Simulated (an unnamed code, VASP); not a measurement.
**Ba2CeSnO6 in two plane-wave programs**

Wanted: the spread between two codes on one cell, functional and k mesh. The cell is taken from a series of runs on this material, whose earlier steps may have relaxed, scaled, displaced or heated it; both programs get it as it stands.

Program: the unnamed code. Level of theory: plane waves, with VASP 6.6.1 beside it; G0W0 gap at PBE0 form with 40 % exact exchange. Results are calculated unless marked as measured.

In doubt: one-shot GW on d or f shells is unsure (step 3), so the values of those runs are not to be relied on.

### Step 1. Set-up

The structure is cubic, space group Fm-3m (No. 225). The conventional cell has a = 8.659 Å, b = 8.659 Å, c = 8.659 Å, α = 90.00°, β = 90.00°, γ = 90.00°. Nearest to Ba lie 12 O at 3.06 Å. Nearest to Ce lie 6 O at 2.23 Å. Nearest to Sn lie 6 O at 2.10 Å. O has 1 Sn at 2.10 Å and 1 Ce at 2.23 Å and 4 Ba at 3.06 Å nearest. Farther neighbours and most contacts between anions are not listed.

### Step 2. VASP: G0W0 gap, PBE0 form with 40 % exact exchange

Quasiparticle shifts depend on high empty states and on the cores, so they are the hardest test of two PAW sets.

Lines of VASP's logs that name or quote its potential files are left out.

The run reads the wave functions of an earlier VASP run, which isn't shown here.

Contents of INCAR:

```
SYSTEM = Ba2CeSnO6
PREC = Accurate
ENCUT = 440
ISMEAR = 0
SIGMA = 0.01
LREAL = .FALSE.
LHFCALC = .TRUE.
AEXX = 0.25
GGA = PE
LASPH = .TRUE.
NBANDS = 718
PRECFOCK = Fast
ALGO = EVGW0
NELMGW = 1
ENCUTGW = 150
NOMEGA = 64
NBANDSGW = 49
LWAVE = .FALSE.
LCHARG = .FALSE.
```

Contents of POSCAR:

```
Ba2CeSnO6
1.0
    0.0000000000      4.3294890400      4.3294890400
    4.3294890400      0.0000000000      4.3294890400
    4.3294890400      4.3294890400      0.0000000000
Ba Ce Sn O
2 1 1 6
Direct
    0.2500000000      0.2500000000      0.2500000000
    0.7500000000      0.7500000000      0.7500000000
    0.0000000000      0.0000000000      0.0000000000
    0.5000000000      0.5000000000      0.5000000000
    0.7421251800      0.2578748200      0.2578748200
    0.2578748200      0.7421251800      0.7421251800
    0.2578748200      0.7421251800      0.2578748200
    0.7421251800      0.2578748200      0.7421251800
    0.2578748200      0.2578748200      0.7421251800
    0.7421251800      0.7421251800      0.2578748200
```

Contents of KPOINTS:

```
Automatic mesh
0
Gamma
2 2 2
0 0 0
```

PAW data sets: Ba_sv_GW, Ce_GW, Sn_d_GW and O_GW (PBE family, release 64).

Run with:

```
export OMP_NUM_THREADS=3
mpirun -np 1 vasp_std
```

Numbers of over 12 decimals in the logs are rounded to 6 here.

Log:

```text
[banner, memory and clock lines left out]
running    1 mpi-ranks, on    1 nodes
 distrk:  each k-point on    1 cores,    1 groups
 distr:  one band on    1 cores,    1 groups
 Offloading initialized ...    1 GPUs detected
 POSCAR found type information on POSCAR BaCeSnO
 POSCAR found :  4 types and      10 ions
|                                                                             |
|           W    W    AA    RRRRR   N    N  II  N    N   GGGG   !!!           |
|           W    W   A  A   R    R  NN   N  II  NN   N  G    G  !!!           |
|           W    W  A    A  R    R  N N  N  II  N N  N  G       !!!           |
|           W WW W  AAAAAA  RRRRR   N  N N  II  N  N N  G  GGG   !            |
|           WW  WW  A    A  R   R   N   NN  II  N   NN  G    G                |
|           W    W  A    A  R    R  N    N  II  N    N   GGGG   !!!           |
|                                                                             |
|     The default for ENCUTGWSOFT is different in this version of VASP.       |
|     please manually set ENCUTGWSOFT =150 in the INCAR file.                 |
|                                                                             |

 LDA part: xc-table for (Slater+PW92), standard interpolation
 found WAVECAR, reading the header
 POSCAR, INCAR and KPOINTS ok, starting setup
 FFT: planning ... GRIDC
 FFT: planning ... GRID_SOFT
 FFT: planning ... GRID
 reading WAVECAR
 the WAVECAR file was read successfully
 initial charge from wavefunction

 The Fermi energy was updated, please check that it is located mid-gap
 values below the HOMO (VB) or above the LUMO (CB) will cause erroneous energies
 E-fermi :   5.2466

 calculate exact exchange contribution
 the WAVEDER file was read successfully
energies w=
    0.000    0.000    0.905    0.000    1.809    0.000    2.708    0.000
    3.601    0.000    4.487    0.000    5.365    0.000    6.232    0.000
    7.088    0.000    7.934    0.000    8.768    0.000    9.590    0.000
   10.401    0.000   11.201    0.000   11.991    0.000   12.772    0.000
   13.545    0.000   14.311    0.000   15.071    0.000   15.826    0.000
   16.578    0.000   17.329    0.000   18.079    0.000   18.832    0.000
   19.587    0.000   20.349    0.000   21.117    0.000   21.896    0.000
   22.686    0.000   23.490    0.000   24.312    0.000   25.153    0.000
   26.018    0.000   26.909    0.000   27.830    0.000   28.787    0.000
   29.783    0.000   30.825    0.000   31.918    0.000   33.070    0.000
   34.288    0.000   35.583    0.000   36.966    0.000   38.450    0.000
   40.050    0.000   41.784    0.000   43.676    0.000   45.751    0.000
   48.044    0.000   50.594    0.000   53.454    0.000   56.687    0.000
   60.379    0.000   64.638    0.000   69.610    0.000   75.496    0.000
   82.575    0.000   91.251    0.000  102.130    0.000  116.164    0.000
  134.939    0.000  161.310    0.000  200.981    0.000  267.262    0.000
 responsefunction array rank=     700
 LDA part: xc-table for (Slater+PW92), standard interpolation

 allocating  64 responsefunctions rank=   700
 shmem allocating  64 responsefunctions rank=   700
 response function shared by NCSHMEM nodes    1
 Doing            64  frequencies on each core in blocks of            64
NQ=   1    0.0000    0.0000    0.0000,
|.........|.........|.........|.........|.........|.........|.........|.........
 performed        655000 updates of chi_q(r,r)
 total number of BLAS operations       2180.65 Gflops
NQ=   2    0.5000    0.0000    0.0000,
|.........|.........|.........|.........|.........|.........|.........|.........
 performed       1662000 updates of chi_q(r,r)
 total number of BLAS operations       6128.18 Gflops
NQ=   3    0.5000    0.5000    0.0000,
|.........|.........|.........|.........|.........|.........|.........|.........
 performed       2598000 updates of chi_q(r,r)
 total number of BLAS operations       9716.45 Gflops
 resolving degeneracies of screened two electron integrals

 calculate QP shifts <psi_nk| G(iteration)W_0 |psi_nk>: iteration 1
 entering main loop
```

OUTCAR, selected parts (step 2):

```text
ion  position               nearest neighbor table
   1  0.250  0.250  0.250-
   2  0.750  0.750  0.750-
   3  0.000  0.000  0.000-   5 2.23   6 2.23   7 2.23   8 2.23   9 2.23  10 2.23
   4  0.500  0.500  0.500-   5 2.10   6 2.10   7 2.10   8 2.10   9 2.10  10 2.10
   5  0.742  0.258  0.258-   4 2.10   3 2.23
   6  0.258  0.742  0.742-   4 2.10   3 2.23
   7  0.258  0.742  0.258-   4 2.10   3 2.23
   8  0.742  0.258  0.742-   4 2.10   3 2.23
   9  0.258  0.258  0.742-   4 2.10   3 2.23
  10  0.742  0.742  0.258-   4 2.10   3 2.23

  LATTYP: Found a face centered cubic cell.
 ALAT       =     8.6589780800

 Subroutine GETGRP returns: Found 48 space group operations
 (whereof 48 operations were pure point group operations)

The static configuration has the point symmetry O_h .

 Found      3 irreducible k-points:

   k-points           NKPTS =      3   k-points in BZ     NKDIM =      8   number of bands    NBANDS=    718

   dimension x,y,z NGX =    42 NGY =   42 NGZ =   42
   dimension x,y,z NGXF=    84 NGYF=   84 NGZF=   84

   ENCUT  =  440.0 eV  32.34 Ry    5.69 a.u.  10.47 10.47 10.47*2*pi/ulx,y,z

   NELECT =      82.0000    total number of electrons

  energy-cutoff  :      440.00
  volume of cell :      162.31
      direct lattice vectors                 reciprocal lattice vectors
     0.000000000  4.329489040  4.329489040    -0.115487069  0.115487069  0.115487069
     4.329489040  0.000000000  4.329489040     0.115487069 -0.115487069  0.115487069
     4.329489040  4.329489040  0.000000000     0.115487069  0.115487069 -0.115487069

 k-points in reciprocal lattice and weights: Automatic mesh
   0.00000000  0.00000000  0.00000000       0.125
   0.50000000  0.00000000  0.00000000       0.500
   0.50000000  0.50000000  0.00000000       0.375

 E-fermi :   5.2466

 QP shifts <psi_nk| G(iteration)W_0 |psi_nk>: iteration 1
 for sc-GW calculations column KS-energies equals QP-energies in previous step
 and V_xc(KS)=  KS-energies - (<T + V_ion + V_H > + <T+V_H+V_ion>^1  + <V_x>^1)
 k-point   1 :       0.0000    0.0000    0.0000
  band No.  KS-energies  QP-energies   sigma(KS)   V_xc(KS)     V^pw_x(r,r')   Z            occupation Imag(sigma)
    ...
     38       2.0160       2.3952     -19.6987     -20.1896     -23.4816       0.7724       2.0000       0.1136
     39       2.7723       3.0883     -20.4329     -20.8401     -24.6093       0.7758       2.0000       0.1148
     40       2.7723       3.0883     -20.4329     -20.8401     -24.6093       0.7758       2.0000       0.1148
     41       2.7723       3.0883     -20.4329     -20.8401     -24.6093       0.7758       2.0000       0.1148
     42       7.7436       9.0692     -11.8083     -13.8568      -2.2944       0.6471       0.0000      -0.3061
     43       7.9579       9.3261     -12.2247     -14.3256      -3.0364       0.6512       0.0000      -0.2979
     44       7.9579       9.3261     -12.2247     -14.3256      -3.0364       0.6512       0.0000      -0.2979
     45       7.9579       9.3261     -12.2247     -14.3256      -3.0364       0.6512       0.0000      -0.2979
    ...

 k-point   2 :       0.5000    0.0000    0.0000
  band No.  KS-energies  QP-energies   sigma(KS)   V_xc(KS)     V^pw_x(r,r')   Z            occupation Imag(sigma)
    ...
     38       2.1765       2.4830     -19.6120     -20.0082     -23.5987       0.7736       2.0000       0.1169
     39       2.2075       2.4725     -19.8818     -20.2241     -24.0971       0.7741       2.0000       0.1203
     40       2.6203       3.0502     -20.2578     -20.8045     -23.7196       0.7866       2.0000       0.0984
     41       2.6203       3.0502     -20.2578     -20.8045     -23.7196       0.7866       2.0000       0.0984
     42       7.7208       9.1513     -12.3218     -14.4231      -4.0906       0.6808       0.0000      -0.2475
     43       7.7383       9.0844     -11.8042     -13.8423      -2.3451       0.6605       0.0000      -0.3034
     44       7.9154       9.2903     -12.0888     -14.1882      -2.8973       0.6549       0.0000      -0.2948
     45       7.9154       9.2903     -12.0888     -14.1882      -2.8973       0.6549       0.0000      -0.2948
    ...

 k-point   3 :       0.5000    0.5000    0.0000
  band No.  KS-energies  QP-energies   sigma(KS)   V_xc(KS)     V^pw_x(r,r')   Z            occupation Imag(sigma)
    ...
     38       1.9793       2.2589     -19.4493     -19.8073     -23.2344       0.7809       2.0000       0.1119
     39       2.1457       2.4575     -19.7214     -20.1216     -23.5537       0.7791       2.0000       0.1116
     40       2.1457       2.4575     -19.7214     -20.1216     -23.5537       0.7791       2.0000       0.1116
     41       2.7327       3.0385     -20.3310     -20.7257     -24.4788       0.7748       2.0000       0.1146
     42       7.7395       9.0663     -11.7964     -13.8346      -2.3219       0.6510       0.0000      -0.3042
     43       7.8922       9.2900     -12.0969     -14.2016      -2.9909       0.6641       0.0000      -0.2903
     44       7.8922       9.2900     -12.0969     -14.2016      -2.9909       0.6641       0.0000      -0.2903
     45       7.9605       9.3432     -12.2003     -14.3000      -3.2961       0.6585       0.0000      -0.2849
    ...
```

This run has no spin polarisation, so a moment on Ce, if there is one, isn't seen. The k-mesh is coarse for unscreened exact exchange, which converges slowly with it.

### Correction: the share of exact exchange, and the frequency grid

The two programs did not start from the same functional. The comparison was meant to have 40 % exact exchange, as the headings say and as the unnamed code was given, but the INCAR of VASP's run of step 2 has AEXX = 0.25. That is a valid input, so VASP had no reason to object, and the first comparison says nothing about the programs. The ground state, the empty bands and the GW step all have to be run again with the right share.

The frequency grid is coarse too. NOMEGA = 64 has to cover frequencies up to 267 eV, and near 10 eV its points are 0.81 eV apart. Unless CSHIFT is set, fewer frequencies also mean a wider broadening of the response, and a wide broadening shifts the quasiparticle levels.

The rerun takes more frequencies, sets the end of the grid's dense part (OMEGAMAX), and fixes CSHIFT so that grid and broadening can be tested one at a time. After a fresh ground state and empty bands, the GW step runs with these changes:

```diff
-AEXX = 0.25
+AEXX = 0.4
-NBANDS = 718
+NBANDS = 720
-NOMEGA = 64
+NOMEGA = 384
+MAXMEM = 1400
+OMEGAMAX = 30
+CSHIFT = 0.2
```

MAXMEM only caps each rank's memory. NBANDS is rounded up to a multiple of the ranks. Started by `mpirun -np 30 vasp_std`, it gives these band edges in OUTCAR:

```text
 k-point   1 :       0.0000    0.0000    0.0000
  band No.  KS-energies  QP-energies   sigma(KS)   V_xc(KS)     V^pw_x(r,r')   Z            occupation Imag(sigma)
    ...
     41       1.8573       2.7971     -20.6682     -21.8395     -24.6406       0.8024       2.0000       0.0235
    ...
 k-point   3 :       0.5000    0.5000    0.0000
  band No.  KS-energies  QP-energies   sigma(KS)   V_xc(KS)     V^pw_x(r,r')   Z            occupation Imag(sigma)
    ...
     42       8.6379       9.2284     -11.0135     -11.8359      -2.3241       0.7181       0.0000      -0.0805
```

All runs of the test:

| run | NOMEGA | OMEGAMAX (eV) | CSHIFT (eV) | spacing near 10 eV (eV) | gap (eV) |
| --- | --- | --- | --- | --- | --- |
| first run | 64 | default | default | 0.81 | 5.978 |
| with AEXX mended | 64 | default | default | 0.86 | 6.441 |
| test | 192 | 30 | 0.4 | 0.30 | 6.434 |
| test | 192 | 30 | 0.2 | 0.30 | 6.418 |
| rerun | 384 | 30 | 0.2 | 0.15 | 6.431 |

Doubling the grid from 192 to 384 points moves the gap by 13 meV. Halving the broadening from 0.4 to 0.2 eV moves it by 16 meV. The rerun is thus converged in the frequency integration to about 0.03 eV. The first run was on 1 × NVIDIA H100 80GB HBM3 (shared with other runs) with 1 MPI rank × 3 threads of AMD EPYC 7R13 (Zen 3), shared host. The new runs used another build of VASP 6.6.1, on 30 MPI ranks of AMD EPYC (Zen 3) in a virtual machine, shared host.

The quasiparticle gap on this mesh is 6.43 eV, not 5.98 eV: the first set-up put it 0.45 eV (7 %) too low. The smallest direct gap goes from 5.98 to 6.44 eV. The reruns keep the bands, response cutoff and k mesh of the first, so they say nothing about convergence in those.

(Continued in part 2 of 2.)

[Lines on the potential files, build, host, timing and source positions are cut from VASP's logs without a mark.]

[Logs are printed without paths, hosts, clocks, repeated set-up lines and the standing remarks that a program may print on its own settings, such as how far it seeks lower states.]

[Hosts, paths, dates, database ids (printed as entryN), source tags and the programs' standing remarks are cut or masked in the printed files.]
